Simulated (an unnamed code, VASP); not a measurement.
## Te2Mo: VASP beside the unnamed code

One calculation is typed for both programs; each brings its own data sets. How far apart do they land? The cell is taken from a series of runs on this material, whose earlier steps may have relaxed, scaled, displaced or heated it; both programs get it as it stands.

Method: plane waves, with VASP 6.6.1 beside it; PBEsol, in the unnamed code.

### Step 1. The starting structure

The cell holds 3 atoms: 1 Mo and 2 Te. Cell: a = 3.631 Å, b = 3.631 Å, c = 31.000 Å, α = 90.0°, β = 90.0°, γ = 120.0°. Vacuum lies along c.

### Step 2. VASP: zone-centre phonons, PBEsol, pair 1

Second derivatives magnify differences that forces hide, and they need a tight electronic threshold.

Lines of VASP's logs that name or quote its potential files are left out.

INCAR

```
SYSTEM = Te2Mo
PREC = Accurate
ENCUT = 500
EDIFF = 1E-08
NELM = 120
ISMEAR = 0
SIGMA = 0.01
LREAL = .FALSE.
ALGO = Normal
GGA = PS
NBANDS = 19
LASPH = .TRUE.
LORBIT = 11
LWAVE = .FALSE.
LCHARG = .FALSE.
ISIF = 2
LDIPOL = .TRUE.
IDIPOL = 3
DIPOL = 0.5 0.5 0.323
LVHAR = .TRUE.
IBRION = 8
GGA_COMPAT = .FALSE.
EFERMI = MIDGAP
NELMDL = -8
KPAR = 2
```

POSCAR

```
Te2Mo
1.0
    3.6306151308      0.0000000000      0.0000000000
   -1.8153075654      3.1442049346      0.0000000000
    0.0000000000      0.0000000000     31.0000000000
Mo Te
1 2
Direct
    0.3333333333      0.6666666667      0.3225806452
    0.6666666667      0.3333333333      0.3791090812
    0.6666666667      0.3333333333      0.2660522092
```

KPOINTS

```
Automatic mesh
0
Gamma
9 9 1
0 0 0
```

Potentials, in the order of the species: Mo_sv and Te (PBE family, release 64).

Launch:

```sh
$ mpirun -np 2 vasp_std
```

Numbers of over 12 decimals in the logs are rounded to 6 here.

What it wrote:

```text
[banner, memory and clock lines left out]
running    2 mpi-ranks, on    1 nodes
 distrk:  each k-point on    1 cores,    2 groups
 distr:  one band on    1 cores,    1 groups

 POSCAR found type information on POSCAR MoTe
 POSCAR found :  2 types and       3 ions
|                                                                             |
|               ----> ADVICE to this user running VASP <----                  |
|                                                                             |
|     You enforced a specific xc type in the INCAR file but a different       |
|     [... a line on the potential file left out ...]
|     I HOPE YOU KNOW WHAT YOU ARE DOING!                                     |
|                                                                             |

 LDA part: xc-table for (Slater+PW92), standard interpolation
 POSCAR, INCAR and KPOINTS ok, starting setup
 FFT: planning ... GRIDC
 FFT: planning ... GRID_SOFT
 FFT: planning ... GRID
 WAVECAR not read
 entering main loop
       N       E                     dE             d eps       ncg     rms          rms(c)
DAV:   1     0.128653014336E+03    0.12865E+03   -0.11782E+04   648   0.951E+02
DAV:   2    -0.866832504516E+01   -0.13732E+03   -0.13445E+03   648   0.186E+02
DAV:   3    -0.200554406507E+02   -0.11387E+02   -0.11297E+02   647   0.470E+01
DAV:   4    -0.202997592958E+02   -0.24432E+00   -0.24367E+00   661   0.723E+00
DAV:   5    -0.203020539958E+02   -0.22947E-02   -0.22945E-02   638   0.813E-01
DAV:   6    -0.203021301118E+02   -0.76116E-04   -0.76115E-04   684   0.111E-01
DAV:   7    -0.203021309900E+02   -0.87820E-06   -0.87784E-06   644   0.132E-02
DAV:   8    -0.203021310224E+02   -0.32414E-07   -0.32111E-07   668   0.174E-03    0.150E+01
DAV:   9    -0.198766730036E+02    0.42546E+00   -0.65388E+00   459   0.140E+01    0.661E+00
DAV:  10    -0.197906674777E+02    0.86006E-01   -0.57994E+00   486   0.117E+01    0.475E+00
DAV:  11    -0.195117054662E+02    0.27896E+00   -0.12486E+00   480   0.589E+00    0.133E+00
DAV:  12    -0.195118253508E+02   -0.11988E-03   -0.11744E-01   565   0.184E+00    0.799E-01
DAV:  13    -0.195064130433E+02    0.54123E-02   -0.26222E-02   512   0.932E-01    0.223E-01
DAV:  14    -0.195063067497E+02    0.10629E-03   -0.83077E-04   590   0.176E-01    0.104E-01
[...]
DAV:  24    -0.195069286189E+02   -0.25969E-05   -0.39128E-08   485   0.641E-04    0.406E-04
DAV:  25    -0.195069298525E+02   -0.12335E-05   -0.11356E-08   431   0.438E-04    0.319E-04
DAV:  26    -0.195069308580E+02   -0.10056E-05   -0.81523E-09   398   0.226E-04    0.267E-04
DAV:  27    -0.195069310799E+02   -0.22191E-06    0.22533E-09   413   0.131E-04    0.115E-04
DAV:  28    -0.195069312206E+02   -0.14066E-06    0.22045E-09   363   0.145E-04    0.935E-05
DAV:  29    -0.195069312476E+02   -0.27006E-07    0.31530E-09   310   0.386E-05    0.552E-05
DAV:  30    -0.195069312604E+02   -0.12789E-07    0.31525E-09   283   0.366E-05    0.739E-06
DAV:  31    -0.195069312623E+02   -0.19354E-08    0.32225E-09   297   0.145E-05
   1 F= -.19506931E+02 E0= -.19506931E+02  d E =0.000000E+00
 Linear response reoptimize wavefunctions to high precision
DAV:   1    -0.195069312635E+02   -0.11878E-08    0.32280E-09   289   0.880E-06
DAV:   2    -0.195069312636E+02   -0.40018E-10    0.32335E-09   294   0.378E-06
DAV:   3    -0.195069312636E+02   -0.72760E-11    0.32263E-09   288   0.202E-06
 Linear response DOF=           4
 Linear response progress:
  Degree of freedom:   1/  4
       N       E                     dE             d eps       ncg     rms          rms(c)
RMM:   1    -0.785703474023E+00   -0.78570E+00    0.41931E+00  1675   0.208E+01
RMM:   2    -0.583524159224E+00    0.20218E+00   -0.30724E-01  2345   0.369E+00    0.130E-01
RMM:   3    -0.584000857716E+00   -0.47670E-03   -0.65964E-03  2916   0.516E-01    0.669E-02
RMM:   4    -0.583368026182E+00    0.63283E-03   -0.38378E-04  3374   0.138E-01    0.266E-02
RMM:   5    -0.583219794021E+00    0.14823E-03   -0.38040E-05  3416   0.425E-02    0.466E-03
RMM:   6    -0.583261624681E+00   -0.41831E-04   -0.13194E-05  3370   0.145E-02    0.182E-03
RMM:   7    -0.583272066966E+00   -0.10442E-04   -0.12010E-05  3517   0.603E-03    0.114E-03
RMM:   8    -0.583280811829E+00   -0.87449E-05   -0.11191E-05  3368   0.305E-03    0.717E-04
RMM:   9    -0.583286696128E+00   -0.58843E-05   -0.56873E-06  3319   0.163E-03    0.931E-05
RMM:  10    -0.583286712786E+00   -0.16658E-07   -0.32635E-06  3758   0.794E-04    0.713E-05
RMM:  11    -0.583286894090E+00   -0.18130E-06   -0.22031E-06  3809   0.414E-04    0.602E-05
RMM:  12    -0.583287924481E+00   -0.10304E-05   -0.10313E-06  3318   0.290E-04    0.194E-05
RMM:  13    -0.583288262922E+00   -0.33844E-06   -0.64190E-07  3625   0.170E-04    0.177E-05
RMM:  14    -0.583288258669E+00    0.42532E-08   -0.28367E-07  3448   0.872E-05    0.110E-05
RMM:  15    -0.583288158656E+00    0.10001E-06   -0.98531E-08  3249   0.572E-05    0.984E-06
RMM:  16    -0.583288267173E+00   -0.10852E-06   -0.10196E-07  3209   0.376E-05    0.751E-06
RMM:  17    -0.583288323132E+00   -0.55960E-07   -0.20775E-08  3531   0.253E-05    0.619E-06
RMM:  18    -0.583288336373E+00   -0.13241E-07   -0.38935E-09  3474   0.166E-05    0.504E-06
RMM:  19    -0.583288329278E+00    0.70950E-08   -0.56518E-09  2273   0.125E-05    0.388E-06
 first order change of Fermi-energy  -0.34454E-03
 force on displaced ion       1 direction 1 : -13.615  -0.001   0.000
 Linear response progress:
  Degree of freedom:   2/  4
       N       E                     dE             d eps       ncg     rms          rms(c)
RMM:   1    -0.908584460719E+00   -0.90858E+00    0.45198E+00   604   0.203E+01
RMM:   2    -0.706838852789E+00    0.20175E+00   -0.30246E-01   749   0.342E+00    0.521E-01
RMM:   3    -0.687837112647E+00    0.19002E-01   -0.77581E-02   809   0.956E-01    0.246E-01
RMM:   4    -0.683657140623E+00    0.41800E-02   -0.44777E-03   761   0.301E-01    0.922E-02
RMM:   5    -0.683487252280E+00    0.16989E-03   -0.10081E-03   829   0.113E-01    0.485E-02
RMM:   6    -0.683595236236E+00   -0.10798E-03   -0.25621E-04   872   0.324E-02    0.398E-02
RMM:   7    -0.683946309641E+00   -0.35107E-03   -0.18601E-04   815   0.411E-02    0.270E-02
RMM:   8    -0.683892868759E+00    0.53441E-04   -0.38131E-05   810   0.111E-02    0.629E-03
RMM:   9    -0.684031752963E+00   -0.13888E-03    0.13192E-05   764   0.814E-03    0.433E-03
RMM:  10    -0.684087282419E+00   -0.55529E-04   -0.65478E-06   809   0.454E-03    0.216E-03
RMM:  11    -0.684098098037E+00   -0.10816E-04    0.26691E-06   910   0.188E-03    0.119E-03
RMM:  12    -0.684137658569E+00   -0.39561E-04   -0.67428E-07   797   0.302E-03    0.124E-03
RMM:  13    -0.684153636009E+00   -0.15977E-04    0.57640E-06   888   0.208E-03    0.944E-04
RMM:  14    -0.684156912794E+00   -0.32768E-05    0.28040E-06   856   0.137E-03    0.576E-04
[...]
RMM:  20    -0.684142480032E+00    0.26614E-06   -0.58093E-08   863   0.298E-05    0.220E-05
RMM:  21    -0.684142511162E+00   -0.31129E-07    0.85093E-08   812   0.226E-05    0.454E-06
RMM:  22    -0.684142560635E+00   -0.49473E-07   -0.42323E-09   812   0.136E-05    0.373E-06
RMM:  23    -0.684142705167E+00   -0.14453E-06    0.11528E-08   763   0.131E-05    0.279E-06
RMM:  24    -0.684142790120E+00   -0.84953E-07    0.19721E-08   730   0.104E-05    0.202E-06
RMM:  25    -0.684142917185E+00   -0.12707E-06   -0.61435E-09   701   0.106E-05    0.197E-06
RMM:  26    -0.684142941582E+00   -0.24397E-07    0.94694E-09   511   0.950E-06    0.135E-06
RMM:  27    -0.684142949811E+00   -0.82295E-08    0.11321E-09   511   0.952E-06    0.217E-07
 first order change of Fermi-energy  -0.60753E-01
 force on displaced ion       1 direction 3 :   0.000  -0.000 -46.076
 Linear response progress:
  Degree of freedom:   3/  4
       N       E                     dE             d eps       ncg     rms          rms(c)
RMM:   1    -0.419698202375E-01   -0.41970E-01   -0.14910E-03  3875   0.954E-01
RMM:   2    -0.386370795738E-01    0.33327E-02   -0.42898E-03  2655   0.310E-01    0.767E-02
RMM:   3    -0.386824098395E-01   -0.45330E-04   -0.28670E-04  2694   0.811E-02    0.443E-02
RMM:   4    -0.386824091647E-01    0.67482E-09   -0.19901E-05  2766   0.245E-02    0.277E-02
RMM:   5    -0.386871752129E-01   -0.47660E-05   -0.76811E-06  2626   0.170E-02    0.305E-03
RMM:   6    -0.386796401661E-01    0.75350E-05   -0.47153E-07  2862   0.431E-03    0.850E-04
RMM:   7    -0.386770786621E-01    0.25615E-05    0.13837E-08  2878   0.101E-03    0.683E-04
RMM:   8    -0.386765333864E-01    0.54528E-06   -0.99963E-09  2731   0.353E-04    0.273E-04
RMM:   9    -0.386763744833E-01    0.15890E-06    0.35466E-08  2670   0.194E-04    0.770E-05
RMM:  10    -0.386763261533E-01    0.48330E-07    0.17507E-09  3045   0.669E-05    0.252E-05
RMM:  11    -0.386763073554E-01    0.18798E-07    0.11078E-09  2820   0.210E-05    0.652E-06
RMM:  12    -0.386763033830E-01    0.39724E-08   -0.47404E-09  3014   0.872E-06    0.209E-06
 first order change of Fermi-energy   0.16669E-03
 force on displaced ion       2 direction 1 :  -6.537   0.000   0.000
 Linear response progress:
  Degree of freedom:   4/  4
       N       E                     dE             d eps       ncg     rms          rms(c)
RMM:   1    -0.110433571393E+00   -0.11043E+00   -0.32150E-02  1179   0.154E+00
RMM:   2    -0.818257639267E-01    0.28608E-01   -0.13443E-02   779   0.523E-01    0.312E-01
RMM:   3    -0.770432283651E-01    0.47825E-02   -0.17632E-02   768   0.398E-01    0.201E-01
RMM:   4    -0.759636368594E-01    0.10796E-02   -0.90902E-04   719   0.144E-01    0.103E-01
RMM:   5    -0.759650573749E-01   -0.14205E-05   -0.18595E-04   719   0.715E-02    0.873E-02
RMM:   6    -0.760179555474E-01   -0.52898E-04   -0.10353E-04   720   0.546E-02    0.401E-02
RMM:   7    -0.761147190689E-01   -0.96764E-04   -0.21902E-05   738   0.231E-02    0.130E-02
RMM:   8    -0.761950413823E-01   -0.80322E-04   -0.55771E-06   793   0.105E-02    0.236E-03
RMM:   9    -0.762374025052E-01   -0.42361E-04   -0.11048E-06   754   0.327E-03    0.135E-03
RMM:  10    -0.762742421922E-01   -0.36840E-04   -0.88419E-07   739   0.267E-03    0.789E-04
RMM:  11    -0.762932727939E-01   -0.19031E-04   -0.40057E-07   744   0.158E-03    0.545E-04
RMM:  12    -0.763153206918E-01   -0.22048E-04   -0.44512E-07   776   0.137E-03    0.276E-04
RMM:  13    -0.763164441918E-01   -0.11235E-05   -0.28250E-07   813   0.948E-04    0.198E-04
RMM:  14    -0.763180012966E-01   -0.15571E-05   -0.17322E-07   814   0.505E-04    0.117E-04
RMM:  15    -0.763174180247E-01    0.58327E-06   -0.22439E-07   814   0.283E-04    0.662E-05
RMM:  16    -0.763155823707E-01    0.18357E-05   -0.10052E-07   823   0.299E-04    0.744E-05
RMM:  17    -0.763151514554E-01    0.43092E-06   -0.15200E-08   783   0.628E-05    0.438E-05
RMM:  18    -0.763146206247E-01    0.53083E-06   -0.20599E-08   797   0.498E-05    0.224E-05
RMM:  19    -0.763143026476E-01    0.31798E-06   -0.67514E-08   815   0.356E-05    0.111E-05
RMM:  20    -0.763142009724E-01    0.10168E-06   -0.18763E-08   769   0.182E-05    0.411E-06
RMM:  21    -0.763142005628E-01    0.40959E-09   -0.15541E-08   735   0.106E-05    0.379E-06
 first order change of Fermi-energy   0.13589E+01
 force on displaced ion       2 direction 3 :  -0.000  -0.000  -7.078
 Linear response finished
```

Hardware: 2 MPI ranks of Intel Xeon Platinum 8375C at 2.90GHz (Ice Lake), shared host.

Parts of OUTCAR (step 2):

```text
ion  position               nearest neighbor table
   1  0.333  0.667  0.323-   2 2.73   3 2.73   2 2.73   3 2.73   2 2.73   3 2.73
   2  0.667  0.333  0.379-   1 2.73   1 2.73   1 2.73   3 3.50
   3  0.667  0.333  0.266-   1 2.73   1 2.73   1 2.73   2 3.50

  LATTYP: Found a hexagonal cell.
 ALAT       =     3.6306151308
 C/A-ratio  =     8.5384979909

 Subroutine GETGRP returns: Found 12 space group operations
 (whereof  6 operations were pure point group operations)

The static configuration has the point symmetry C_3v.
 The point group associated with its full space group is D_3h.

 Found     12 irreducible k-points:

   k-points           NKPTS =     12   k-points in BZ     NKDIM =     12   number of bands    NBANDS=     19

   dimension x,y,z NGX =    28 NGY =   28 NGZ =  240
   dimension x,y,z NGXF=    56 NGYF=   56 NGZF=  480

   ENCUT  =  500.0 eV  36.75 Ry    6.06 a.u.   6.62  6.62 56.52*2*pi/ulx,y,z

   NELECT =      26.0000    total number of electrons

 k-points in reciprocal lattice and weights: Automatic mesh
   0.00000000  0.00000000  0.00000000       0.012
   0.11111111  0.00000000  0.00000000       0.074
   0.22222222 -0.00000000  0.00000000       0.074
   0.33333333  0.00000000  0.00000000       0.074
   0.44444444 -0.00000000  0.00000000       0.074
   0.11111111  0.11111111  0.00000000       0.074
   0.22222222  0.11111111  0.00000000       0.148
   0.33333333  0.11111111  0.00000000       0.148
   0.44444444  0.11111111  0.00000000       0.074
   0.22222222  0.22222222  0.00000000       0.074
   0.33333333  0.22222222  0.00000000       0.148
   0.33333333  0.33333333  0.00000000       0.025

 dipolmoment           0.000000      0.000000     -0.000000 electrons x Angstroem

 average (electrostatic) potential at core
       1 -83.5489       2 -96.1254       3 -96.1254

  Total       -2.6631510     -2.6631510      0.1012871      0.0000000     -0.0000000      0.0000000
  in kB      -12.0573986    -12.0573986      0.4585769      0.0000000     -0.0000000      0.0000000
  external PRESSURE =      -7.8854068 kB  Pullay stress =       0.0000000 kB

  energy-cutoff  :      500.00
  volume of cell :      353.88
      direct lattice vectors                 reciprocal lattice vectors
     3.630615131  0.000000000  0.000000000     0.275435419  0.159022713  0.000000000
    -1.815307565  3.144204935  0.000000000     0.000000000  0.318045427  0.000000000
     0.000000000  0.000000000 31.000000000     0.000000000  0.000000000  0.032258065

 POSITION                                       TOTAL-FORCE (eV/Angst)
 -----------------------------------------------------------------------------------
     -0.00000      2.09614     10.00000        -0.000000     -0.000000      0.000000
      1.81531      1.04807     11.75238         0.000000      0.000000      0.031315
      1.81531      1.04807      8.24762        -0.000000      0.000000     -0.031315
 -----------------------------------------------------------------------------------
    total drift:                                0.000000     -0.000000     -0.000011

 Eigenvectors and eigenvalues of the dynamical matrix
 ----------------------------------------------------

   1 f  =   11.296029 THz    70.975042 2PiTHz  376.794963 cm-1    46.716600 meV
             X         Y         Z           dx          dy          dz
     -0.000000  2.096137 10.000000     0.000000   -0.000000    0.962154
      1.815308  1.048068 11.752382    -0.000000    0.000000   -0.192691
      1.815308  1.048068  8.247618    -0.000000    0.000000   -0.192691

   2 f  =    6.908597 THz    43.407993 2PiTHz  230.445979 cm-1    28.571647 meV
             X         Y         Z           dx          dy          dz
     -0.000000  2.096137 10.000000    -0.852437    0.000009   -0.000000
      1.815308  1.048068 11.752382     0.369697   -0.000004    0.000000
      1.815308  1.048068  8.247618     0.369697   -0.000004   -0.000000

   3 f  =    6.908597 THz    43.407993 2PiTHz  230.445979 cm-1    28.571647 meV
             X         Y         Z           dx          dy          dz
     -0.000000  2.096137 10.000000    -0.000009   -0.852437   -0.000000
      1.815308  1.048068 11.752382     0.000004    0.369697    0.000000
      1.815308  1.048068  8.247618     0.000004    0.369697    0.000000

   4 f  =    5.193310 THz    32.630526 2PiTHz  173.230161 cm-1    21.477793 meV
             X         Y         Z           dx          dy          dz
     -0.000000  2.096137 10.000000    -0.000000    0.000000    0.000000
      1.815308  1.048068 11.752382     0.000000   -0.000000   -0.707107
      1.815308  1.048068  8.247618    -0.000000    0.000000    0.707107

   5 f  =    3.463079 THz    21.759168 2PiTHz  115.515888 cm-1    14.322138 meV
             X         Y         Z           dx          dy          dz
     -0.000000  2.096137 10.000000    -0.000000    0.000000   -0.000000
      1.815308  1.048068 11.752382    -0.707107    0.000004    0.000000
      1.815308  1.048068  8.247618     0.707107   -0.000004    0.000000

   6 f  =    3.463079 THz    21.759168 2PiTHz  115.515888 cm-1    14.322138 meV
             X         Y         Z           dx          dy          dz
     -0.000000  2.096137 10.000000    -0.000000   -0.000000    0.000000
      1.815308  1.048068 11.752382    -0.000004   -0.707107    0.000000
      1.815308  1.048068  8.247618     0.000004    0.707107    0.000000

   7 f/i=    0.000984 THz     0.006182 2PiTHz    0.032820 cm-1     0.004069 meV
             X         Y         Z           dx          dy          dz
     -0.000000  2.096137 10.000000     0.281586    0.440523    0.000000
      1.815308  1.048068 11.752382     0.324637    0.507873    0.000000
      1.815308  1.048068  8.247618     0.324637    0.507873    0.000000

   8 f/i=    0.000984 THz     0.006182 2PiTHz    0.032820 cm-1     0.004069 meV
             X         Y         Z           dx          dy          dz
     -0.000000  2.096137 10.000000    -0.440523    0.281586    0.000000
      1.815308  1.048068 11.752382    -0.507873    0.324637   -0.000000
      1.815308  1.048068  8.247618    -0.507873    0.324637   -0.000000

   9 f/i=    3.175313 THz    19.951082 2PiTHz  105.917052 cm-1    13.132035 meV
             X         Y         Z           dx          dy          dz
     -0.000000  2.096137 10.000000    -0.000000   -0.000000    0.272506
      1.815308  1.048068 11.752382    -0.000000   -0.000000    0.680346
      1.815308  1.048068  8.247618    -0.000000   -0.000000    0.680346

 ELASTIC MODULI CONTR FROM IONIC RELAXATION (kBar)
 Direction    XX          YY          ZZ          XY          YZ          ZX
 --------------------------------------------------------------------------------
 XX         -60.2327    -34.4870   -135.2354      0.0000     -0.0000      0.0000
 YY         -34.4870    -60.2327   -135.2354      0.0000      0.0000     -0.0000
 ZZ        -135.2354   -135.2354   -386.1627      0.0000      0.0000      0.0000
 XY           0.0000      0.0000      0.0000    -12.8729     -0.0000      0.0000
 YZ          -0.0000      0.0000      0.0000     -0.0000   -191.3466     -0.0000
 ZX           0.0000     -0.0000      0.0000     -0.0000     -0.0000   -135.3392
 --------------------------------------------------------------------------------

 vacuum level on the upper side and lower side of the slab         2.732         2.732
```

This run has no spin polarisation, so a moment on Mo, if there is one, isn't seen. The gap is read on the k-mesh alone, so it is an upper bound where the band edges lie off the mesh. Energies printed during the response cycles are not total energies of the cell. The PAW data sets were made with PBE, which is usual practice but a small mismatch for other functionals.

### Rerun: the dipole correction in a response run

The input of VASP's phonon run in step 2 combines linear response (IBRION = 8) with the dipole correction (LDIPOL). VASP doesn't warn of that, but in this version the combination can spoil the modes that move atoms along the normal. The modes show it: a free slab can be moved in any direction at no cost, so three of them must be zero, yet only two lie within 10 cm⁻¹ of zero.

The rerun leaves the dipole correction out. Changes to INCAR:

```diff
-LDIPOL = .TRUE.
-IDIPOL = 3
-DIPOL = 0.5 0.5 0.323
-LVHAR = .TRUE.
-KPAR = 2
+KPAR = 4
```

KPAR shares the k points among the ranks. The runs side by side:

| run | LDIPOL |
| --- | --- |
| first run | on |
| rerun | off |
| finite displacements | on |

The modes in cm⁻¹, with imaginary ones negative and each column sorted, so that a row need not be the same vibration throughout:

| no. | first run | rerun | finite displacements |
| --- | --- | --- | --- |
| 1 | -105.9 | 0.0 | 0.0 |
| 2 | 0.0 | 0.0 | 0.0 |
| 3 | 0.0 | 0.0 | 0.0 |
| 4 | 115.5 | 115.5 | 115.5 |
| 5 | 115.5 | 115.5 | 115.5 |
| 6 | 173.2 | 173.3 | 173.3 |
| 7 | 230.4 | 230.4 | 230.4 |
| 8 | 230.4 | 230.4 | 230.4 |
| 9 | 376.8 | 288.4 | 288.5 |

Finite displacements (IBRION = 6) are an independent check, and do work with the dipole correction. Row by row, the rerun and that check differ by at most 0.2 cm⁻¹. Differences are taken before rounding. The first run was on 2 MPI ranks of Intel Xeon Platinum 8375C at 2.90GHz (Ice Lake), shared host. The new runs used another build of VASP 6.6.1, on 4 MPI ranks of AMD EPYC (Zen 3) in a virtual machine, shared host.

Row by row, the first run and the rerun differ most at no. 1 (-105.9 against 0.0 cm⁻¹) and no. 9 (376.8 against 288.4 cm⁻¹). These values supersede the first ones. Other numbers and conclusions above still rest on the first settings, and may be off too.

(Continued in part 2 of 2.)

[Lines on the potential files, build, host, timing and source positions are cut from VASP's logs without a mark.]

[Logs are printed without paths, hosts, clocks, repeated set-up lines and the standing remarks that a program may print on its own settings, such as how far it seeks lower states.]

[Hosts, paths, dates, database ids (printed as entryN), source tags and the programs' standing remarks are cut or masked in the printed files.]

[VASP runs that did not converge can be left out without a line of their own.]
